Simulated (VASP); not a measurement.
# Quasiparticle energies of LiH in VASP, part 2 of 5

Wanted: how far GW moves the Kohn-Sham levels of LiH. The cell is of the rock-salt type, one of the forms listed for this formula. The start is a cell from a database of measured crystal structures.

VASP 6.6.1, plane waves and PAW; the level of theory is named at each step.

So far. Step 2 (Ground state): The cell has a gap of 2.98 eV on mesh and path and a pressure of -3.0 GPa, which holds the misfit of the given cell and coordinates with this functional, and any error of cutoff, mesh and data sets. Step 3 (Empty bands, functional PBE): WAVECAR now holds 112 bands for 2 electrons. Its independent-particle dielectric tensor has xx, yy, zz = 5.7, 5.7, 5.7 on this mesh, which isn't tested for convergence in mesh or bands and lacks local fields.

The database entry behind the starting cell differs from later determinations by our own check (the deuteride, about 0.2 % short), so it need not match the best structure at ambient conditions.

### Step 4. evGW0

This step: evGW0 on PBE; plane waves and PAW (Li_GW, H_GW) (VASP 6.6.1).

The lowest NBANDSGW levels in G are updated for four passes while W stays fixed, so the result depends less on the starting levels.

Contents of INCAR:

```
SYSTEM = LiH
PREC = Accurate
ENCUT = 320
ISMEAR = 0
SIGMA = 0.01
LREAL = .FALSE.
GGA = PE
NBANDS = 112
ALGO = EVGW0
NELMGW = 4
ENCUTGW = 200
NOMEGA = 64
PRECFOCK = Fast
NBANDSGW = 16
LWAVE = .FALSE.
LCHARG = .FALSE.
```

Contents of POSCAR:

```
LiH
1.0
    0.0000000000      2.0367500000      2.0367500000
    2.0367500000      0.0000000000      2.0367500000
    2.0367500000      2.0367500000      0.0000000000
Li H
1 1
Direct
    0.0000000000      0.0000000000      0.0000000000
    0.5000000000      0.5000000000      0.5000000000
```

Contents of KPOINTS:

```
Automatic mesh
0
Gamma
4 4 4
0 0 0
```

The projector-augmented-wave data sets are Li_GW and H_GW (PBE family, release 64).

The run is started by

```sh
mpirun -np 8 vasp_std
```

The program printed:

```text
[banner, memory and clock lines left out]
running    8 mpi-ranks, on    1 nodes
 distrk:  each k-point on    8 cores,    1 groups
 distr:  one band on    1 cores,    8 groups

 POSCAR found type information on POSCAR LiH
 POSCAR found :  2 types and       2 ions
 [... a notice as in an earlier step ...]

|                                                                             |
|           W    W    AA    RRRRR   N    N  II  N    N   GGGG   !!!           |
|           W    W   A  A   R    R  NN   N  II  NN   N  G    G  !!!           |
|           W    W  A    A  R    R  N N  N  II  N N  N  G       !!!           |
|           W WW W  AAAAAA  RRRRR   N  N N  II  N  N N  G  GGG   !            |
|           WW  WW  A    A  R   R   N   NN  II  N   NN  G    G                |
|           W    W  A    A  R    R  N    N  II  N    N   GGGG   !!!           |
|                                                                             |
|     The default for ENCUTGWSOFT is different in this version of VASP.       |
|     please manually set ENCUTGWSOFT =200 in the INCAR file.                 |
|                                                                             |

 LDA part: xc-table for (Slater+PW92), standard interpolation
 found WAVECAR, reading the header
 POSCAR, INCAR and KPOINTS ok, starting setup
 FFT: planning ... GRIDC
 FFT: planning ... GRID_SOFT
 FFT: planning ... GRID
 reading WAVECAR
 the WAVECAR file was read successfully
 initial charge from wavefunction
 available memory per node:     89.71 GB, setting MAXMEM to     91859

 The Fermi energy was updated, please check that it is located mid-gap
 values below the HOMO (VB) or above the LUMO (CB) will cause erroneous energies
 E-fermi :  -1.2207

 calculate exact exchange contribution
 the WAVEDER file was read successfully
energies w=
    0.000    0.000    0.452    0.000    0.902    0.000    1.351    0.000
    1.796    0.000    2.238    0.000    2.675    0.000    3.107    0.000
    3.533    0.000    3.954    0.000    4.369    0.000    4.778    0.000
    5.181    0.000    5.579    0.000    5.972    0.000    6.360    0.000
    6.744    0.000    7.125    0.000    7.503    0.000    7.880    0.000
    8.255    0.000    8.629    0.000    9.004    0.000    9.380    0.000
    9.758    0.000   10.140    0.000   10.526    0.000   10.917    0.000
   11.315    0.000   11.721    0.000   12.137    0.000   12.564    0.000
   13.004    0.000   13.458    0.000   13.930    0.000   14.421    0.000
   14.934    0.000   15.473    0.000   16.041    0.000   16.641    0.000
   17.280    0.000   17.962    0.000   18.695    0.000   19.486    0.000
   20.344    0.000   21.281    0.000   22.310    0.000   23.450    0.000
   24.719    0.000   26.147    0.000   27.765    0.000   29.617    0.000
   31.763    0.000   34.278    0.000   37.270    0.000   40.891    0.000
   45.359    0.000   51.013    0.000   58.388    0.000   68.402    0.000
   82.758    0.000  105.017    0.000  144.083    0.000  230.257    0.000
 responsefunction array rank=     120
 LDA part: xc-table for (Slater+PW92), standard interpolation

 min. memory requirement per mpi rank     62.9 MB, per node    503.0 MB

 allocating   8 responsefunctions rank=   120
 shmem allocating  64 responsefunctions rank=   120
 response function shared by NCSHMEM nodes    1
 Doing            8  frequencies on each core in blocks of           64
NQ=   1    0.0000    0.0000    0.0000,
|.........|.........|.........|.........|.........|.........|.........|.........
 performed         42000 updates of chi_q(r,r)
 total number of BLAS operations          4.38 Gflops
NQ=   2    0.2500    0.0000    0.0000,
|.........|.........|.........|.........|.........|.........|.........|.........
 performed        213000 updates of chi_q(r,r)
 total number of BLAS operations         20.13 Gflops
NQ=   3    0.5000    0.0000    0.0000,
|.........|.........|.........|.........|.........|.........|.........|.........
 performed        320000 updates of chi_q(r,r)
 total number of BLAS operations         30.15 Gflops
NQ=   4    0.2500    0.2500    0.0000,
|.........|.........|.........|.........|.........|.........|.........|.........
 performed        466000 updates of chi_q(r,r)
 total number of BLAS operations         42.13 Gflops
NQ=   5    0.5000    0.2500    0.0000,
|.........|.........|.........|.........|.........|.........|.........|.........
 performed        695000 updates of chi_q(r,r)
 total number of BLAS operations         63.52 Gflops
NQ=   6   -0.2500    0.2500    0.0000,
|.........|.........|.........|.........|.........|.........|.........|.........
 performed        888000 updates of chi_q(r,r)
 total number of BLAS operations         81.23 Gflops
NQ=   7    0.5000    0.5000    0.0000,
|.........|.........|.........|.........|.........|.........|.........|.........
 performed        981000 updates of chi_q(r,r)
 total number of BLAS operations         91.25 Gflops
NQ=   8   -0.2500    0.5000    0.2500,
|.........|.........|.........|.........|.........|.........|.........|.........
 performed       1131000 updates of chi_q(r,r)
 total number of BLAS operations        105.29 Gflops
 resolving degeneracies of screened two electron integrals

 calculate QP shifts <psi_nk| G(iteration)W_0 |psi_nk>: iteration 1
 allocating   8 responsefunctions rank=   120
 shmem allocating  64 responsefunctions rank=   120
 response function shared by NCSHMEM nodes    1
 Doing            8  frequencies on each core in blocks of           64
NQ=   1    0.0000    0.0000    0.0000,
|.........|.........|.........|.........|.........|.........|.........|.........
 performed         42000 updates of chi_q(r,r)
 total number of BLAS operations          4.38 Gflops
NQ=   2    0.2500    0.0000    0.0000,
|.........|.........|.........|.........|.........|.........|.........|.........
 performed        213000 updates of chi_q(r,r)
 total number of BLAS operations         20.13 Gflops
NQ=   3    0.5000    0.0000    0.0000,
|.........|.........|.........|.........|.........|.........|.........|.........
 performed        320000 updates of chi_q(r,r)
 total number of BLAS operations         30.15 Gflops
NQ=   4    0.2500    0.2500    0.0000,
|.........|.........|.........|.........|.........|.........|.........|.........
 performed        466000 updates of chi_q(r,r)
 total number of BLAS operations         42.13 Gflops
NQ=   5    0.5000    0.2500    0.0000,
|.........|.........|.........|.........|.........|.........|.........|.........
 performed        695000 updates of chi_q(r,r)
 total number of BLAS operations         63.52 Gflops
NQ=   6   -0.2500    0.2500    0.0000,
|.........|.........|.........|.........|.........|.........|.........|.........
 performed        888000 updates of chi_q(r,r)
 total number of BLAS operations         81.23 Gflops
NQ=   7    0.5000    0.5000    0.0000,
|.........|.........|.........|.........|.........|.........|.........|.........
 performed        981000 updates of chi_q(r,r)
 total number of BLAS operations         91.25 Gflops
NQ=   8   -0.2500    0.5000    0.2500,
|.........|.........|.........|.........|.........|.........|.........|.........
 performed       1131000 updates of chi_q(r,r)
 total number of BLAS operations        105.29 Gflops
 resolving degeneracies of screened two electron integrals

 calculate QP shifts <psi_nk| G(iteration)W_0 |psi_nk>: iteration 2
 allocating   8 responsefunctions rank=   120
 shmem allocating  64 responsefunctions rank=   120
 response function shared by NCSHMEM nodes    1
 Doing            8  frequencies on each core in blocks of           64
NQ=   1    0.0000    0.0000    0.0000,
|.........|.........|.........|.........|.........|.........|.........|.........
 performed         42000 updates of chi_q(r,r)
 total number of BLAS operations          4.38 Gflops
NQ=   2    0.2500    0.0000    0.0000,
|.........|.........|.........|.........|.........|.........|.........|.........
 performed        213000 updates of chi_q(r,r)
 total number of BLAS operations         20.13 Gflops
NQ=   3    0.5000    0.0000    0.0000,
|.........|.........|.........|.........|.........|.........|.........|.........
 performed        320000 updates of chi_q(r,r)
 total number of BLAS operations         30.15 Gflops
NQ=   4    0.2500    0.2500    0.0000,
|.........|.........|.........|.........|.........|.........|.........|.........
 performed        466000 updates of chi_q(r,r)
 total number of BLAS operations         42.13 Gflops
NQ=   5    0.5000    0.2500    0.0000,
|.........|.........|.........|.........|.........|.........|.........|.........
 performed        695000 updates of chi_q(r,r)
 total number of BLAS operations         63.52 Gflops
NQ=   6   -0.2500    0.2500    0.0000,
|.........|.........|.........|.........|.........|.........|.........|.........
 performed        888000 updates of chi_q(r,r)
 total number of BLAS operations         81.23 Gflops
NQ=   7    0.5000    0.5000    0.0000,
|.........|.........|.........|.........|.........|.........|.........|.........
 performed        981000 updates of chi_q(r,r)
 total number of BLAS operations         91.25 Gflops
NQ=   8   -0.2500    0.5000    0.2500,
|.........|.........|.........|.........|.........|.........|.........|.........
 performed       1131000 updates of chi_q(r,r)
 total number of BLAS operations        105.29 Gflops
 resolving degeneracies of screened two electron integrals

 calculate QP shifts <psi_nk| G(iteration)W_0 |psi_nk>: iteration 3
 allocating   8 responsefunctions rank=   120
 shmem allocating  64 responsefunctions rank=   120
 response function shared by NCSHMEM nodes    1
 Doing            8  frequencies on each core in blocks of           64
NQ=   1    0.0000    0.0000    0.0000,
|.........|.........|.........|.........|.........|.........|.........|.........
 performed         42000 updates of chi_q(r,r)
 total number of BLAS operations          4.38 Gflops
NQ=   2    0.2500    0.0000    0.0000,
|.........|.........|.........|.........|.........|.........|.........|.........
 performed        213000 updates of chi_q(r,r)
 total number of BLAS operations         20.13 Gflops
NQ=   3    0.5000    0.0000    0.0000,
|.........|.........|.........|.........|.........|.........|.........|.........
 performed        320000 updates of chi_q(r,r)
 total number of BLAS operations         30.15 Gflops
NQ=   4    0.2500    0.2500    0.0000,
|.........|.........|.........|.........|.........|.........|.........|.........
 performed        466000 updates of chi_q(r,r)
 total number of BLAS operations         42.13 Gflops
NQ=   5    0.5000    0.2500    0.0000,
|.........|.........|.........|.........|.........|.........|.........|.........
 performed        695000 updates of chi_q(r,r)
 total number of BLAS operations         63.52 Gflops
NQ=   6   -0.2500    0.2500    0.0000,
|.........|.........|.........|.........|.........|.........|.........|.........
 performed        888000 updates of chi_q(r,r)
 total number of BLAS operations         81.23 Gflops
NQ=   7    0.5000    0.5000    0.0000,
|.........|.........|.........|.........|.........|.........|.........|.........
 performed        981000 updates of chi_q(r,r)
 total number of BLAS operations         91.25 Gflops
NQ=   8   -0.2500    0.5000    0.2500,
|.........|.........|.........|.........|.........|.........|.........|.........
 performed       1131000 updates of chi_q(r,r)
 total number of BLAS operations        105.29 Gflops
 resolving degeneracies of screened two electron integrals

 calculate QP shifts <psi_nk| G(iteration)W_0 |psi_nk>: iteration 4
 entering main loop
```

It took 28 s on 8 MPI ranks of AMD EPYC 7R43, shared host; peak memory 0.82 GiB.

From OUTCAR (step 4):

```text
The static configuration has the point symmetry O_h .

 Found      8 irreducible k-points:

   k-points           NKPTS =      8   k-points in BZ     NKDIM =     64   number of bands    NBANDS=    112

   NELECT =       2.0000    total number of electrons

 E-fermi :  -1.2207

 QP shifts <psi_nk| G(iteration)W_0 |psi_nk>: iteration 1
 for sc-GW calculations column KS-energies equals QP-energies in previous step
 and V_xc(KS)=  KS-energies - (<T + V_ion + V_H > + <T+V_H+V_ion>^1  + <V_x>^1)
 k-point   1 :       0.0000    0.0000    0.0000
  band No.  KS-energies  QP-energies   sigma(KS)   V_xc(KS)     V^pw_x(r,r')   Z            occupation Imag(sigma)
      1      -8.0085      -9.4299     -11.3861      -9.2077     -14.9684       0.6525       2.0000       0.1491
      2      12.8216      13.3104     -10.4772     -11.1166      -4.1245       0.7647       0.0000      -1.0043
      3      14.6605      15.5169      -6.6224      -7.8381      -1.3476       0.7045       0.0000      -0.4537
      4      14.6605      15.5169      -6.6224      -7.8381      -1.3476       0.7045       0.0000      -0.4537
      5      14.6605      15.5169      -6.6224      -7.8381      -1.3476       0.7045       0.0000      -0.4537
    ...

 k-point   2 :       0.2500    0.0000    0.0000
  band No.  KS-energies  QP-energies   sigma(KS)   V_xc(KS)     V^pw_x(r,r')   Z            occupation Imag(sigma)
      1      -6.9446      -8.3534     -11.4523      -9.3597     -14.5197       0.6732       2.0000       0.1145
      2       6.7269       7.2307      -7.4730      -8.1735      -2.8584       0.7193       0.0000      -0.1500
      3      11.9357      12.3288      -9.0365      -9.6255      -3.1146       0.6674       0.0000      -0.6073
      4      13.4654      14.1334      -6.6256      -7.5654      -1.2938       0.7108       0.0000      -0.5382
      5      13.4654      14.1334      -6.6256      -7.5654      -1.2938       0.7108       0.0000      -0.5382
    ...

 k-point   3 :       0.5000    0.0000    0.0000
  band No.  KS-energies  QP-energies   sigma(KS)   V_xc(KS)     V^pw_x(r,r')   Z            occupation Imag(sigma)
      1      -5.2128      -6.5786     -11.8218      -9.8907     -14.2222       0.7073       2.0000       0.0550
      2       2.0385       2.4742      -6.8071      -7.3655      -3.0185       0.7803       0.0000      -0.0712
      3      10.5909      11.0323      -9.0010      -9.6238      -3.3150       0.7088       0.0000      -0.4931
      4      13.3265      14.0654      -6.3037      -7.2474      -0.9210       0.7830       0.0000      -0.6498
      5      13.3265      14.0654      -6.3037      -7.2474      -0.9210       0.7830       0.0000      -0.6498
    ...

 QP shifts <psi_nk| G(iteration)W_0 |psi_nk>: iteration 2
 k-point   1 :       0.0000    0.0000    0.0000
  band No. old QP-enery  QP-energies   sigma(KS)   T+V_ion+V_H  V^pw_x(r,r')   Z            occupation Imag(sigma)
      1      -9.4299      -9.8648     -11.2928       1.1992     -14.9684       0.6553       2.0000       0.1791
      2      13.3104      13.5477     -10.3536      23.9381      -4.1245       0.8656       0.0000      -0.9734
      3      15.5169      15.7022      -6.7107      22.4986      -1.3476       0.6837       0.0000      -0.5220
      4      15.5169      15.7022      -6.7107      22.4986      -1.3476       0.6837       0.0000      -0.5220
      5      15.5169      15.7022      -6.7107      22.4986      -1.3476       0.6837       0.0000      -0.5220
    ...

 QP shifts <psi_nk| G(iteration)W_0 |psi_nk>: iteration 3
 k-point   1 :       0.0000    0.0000    0.0000
  band No. old QP-enery  QP-energies   sigma(KS)   T+V_ion+V_H  V^pw_x(r,r')   Z            occupation Imag(sigma)
      1      -9.8648      -9.9637     -11.2206       1.1992     -14.9684       0.6316       2.0000       0.2078
      2      13.5477      13.5753     -10.3491      23.9381      -4.1245       0.6668       0.0000      -0.9723
      3      15.7022      15.7455      -6.7386      22.4986      -1.3476       0.7494       0.0000      -0.5385
      4      15.7022      15.7455      -6.7386      22.4986      -1.3476       0.7494       0.0000      -0.5385
      5      15.7022      15.7455      -6.7386      22.4986      -1.3476       0.7494       0.0000      -0.5385
    ...

 QP shifts <psi_nk| G(iteration)W_0 |psi_nk>: iteration 4
 k-point   1 :       0.0000    0.0000    0.0000
  band No. old QP-enery  QP-energies   sigma(KS)   T+V_ion+V_H  V^pw_x(r,r')   Z            occupation Imag(sigma)
      1      -9.9637      -9.9870     -11.2002       1.1992     -14.9684       0.6240       2.0000       0.2073
      2      13.5753      13.5698     -10.3710      23.9381      -4.1245       0.6733       0.0000      -0.9709
      3      15.7455      15.7669      -6.7247      22.4986      -1.3476       0.7519       0.0000      -0.5360
      4      15.7455      15.7669      -6.7247      22.4986      -1.3476       0.7519       0.0000      -0.5360
      5      15.7455      15.7669      -6.7247      22.4986      -1.3476       0.7519       0.0000      -0.5360
    ...

[... 7 parts as in an earlier step ...]

[... 26 further parts left out ...]
```

This step gave:

| Property | Result |
| --- | --- |
| quasiparticle gap on the mesh | 5.226 eV |
| smallest direct quasiparticle gap on the mesh | 5.226 eV |
| gap of the starting orbitals on the mesh | 2.978 eV |

QP gap by iteration, by row:

| iteration | gap (eV) | direct gap (eV) |
| --- | --- | --- |
| 1 | 4.818 | 4.818 |
| 2 | 5.128 | 5.128 |
| 3 | 5.199 | 5.199 |
| 4 | 5.226 | 5.226 |

GW takes the gap from 2.978 to 5.226 eV. The last pass still moved it by +27 meV. The value holds for 112 bands, ENCUTGW = 200 eV and this mesh, and isn't shown to be converged in them.

### A fault in the set-up: too few frequencies

One setting of the run of step 4 needs a second look, although the log doesn't warn of it: the frequency grid. The input set NOMEGA = 64 and nothing else about the grid, which reaches 230 eV with a spacing of 0.38 eV near 10 eV. A coarse grid also brings a wide broadening, because the default CSHIFT goes as OMEGAMAX/NOMEGA, and that shifts the quasiparticle levels.

The rerun takes more frequencies, sets the end of the grid's dense part (OMEGAMAX), and fixes CSHIFT so that grid and broadening can be tested one at a time. After a fresh ground state and empty bands, the GW step runs with these changes:

```diff
-NOMEGA = 64
+NOMEGA = 768
+MAXMEM = 1400
+OMEGAMAX = 30
+CSHIFT = 0.4
```

MAXMEM only caps each rank's memory. Started by `mpirun -np 8 vasp_std`, it gives these band edges in OUTCAR:

```text
 k-point   7 :       0.5000    0.5000    0.0000
  band No. old QP-enery  QP-energies   sigma(KS)   T+V_ion+V_H  V^pw_x(r,r')   Z            occupation Imag(sigma)
    ...
      1      -4.3819      -4.3953     -12.8277       8.4276     -14.6840       0.7388       2.0000       0.0961
      2       0.8734       0.8762      -6.6716       7.5487      -3.1194       0.7754       0.0000      -0.1078
```

The series that tests it:

| run | NOMEGA | OMEGAMAX (eV) | CSHIFT (eV) | spacing near 10 eV (eV) | gap (eV) | wall time |
| --- | --- | --- | --- | --- | --- | --- |
| first run | 64 | default | default | 0.38 | 5.226 | 28 s |
| the same again | 64 | default | default | 0.38 | 5.226 | 26 s |
| test | 384 | 30 | 0.8 | 0.15 | 5.364 | 66 s |
| test | 384 | 30 | 0.4 | 0.15 | 5.271 | 67 s |
| rerun | 768 | 30 | 0.4 | 0.07 | 5.271 | 2.2 min |
| test | 768 | 30 | 0.2 | 0.07 | failed | 40 s |

Doubling the grid from 384 to 768 points moves the gap by 1 meV. Halving the broadening from 0.8 to 0.4 eV moves it by 93 meV. With still less broadening the iteration breaks down. Differences are taken before rounding. The first run was on 8 MPI ranks of AMD EPYC 7R43 (Zen 3), shared host. The new runs used another build of VASP 6.6.1, on 8 MPI ranks of AMD EPYC (Zen 4) in a virtual machine, shared host.

The gap goes from 5.226 to 5.271 eV. Any other number above that rests on the quasiparticle levels is still that of the coarse grid. The reruns keep the bands, response cutoff and k mesh of the first, so they say nothing about convergence in those.

Iterated levels are sensitive to grid and broadening: over the finer runs of its series the gap ranges from 5.27 to 5.36 eV, so the rerun's is at least that uncertain.

(Continued in part 3 of 5.)

[Lines on the potential files, build, host, timing and source positions are cut from VASP's logs without a mark.]

[Logs are printed without paths, hosts, clocks, repeated set-up lines and the standing remarks that a program may print on its own settings, such as how far it seeks lower states.]

[Hosts, paths, dates, database ids (printed as entryN), source tags and the programs' standing remarks are cut or masked in the printed files.]

[Pressures printed for these runs are not shown converged in the cutoff: they can be off by several GPa and have the wrong sign.]

[In band tables of VASP the shares of atoms and orbitals are scaled to a sum of 1 inside the atoms' spheres.]
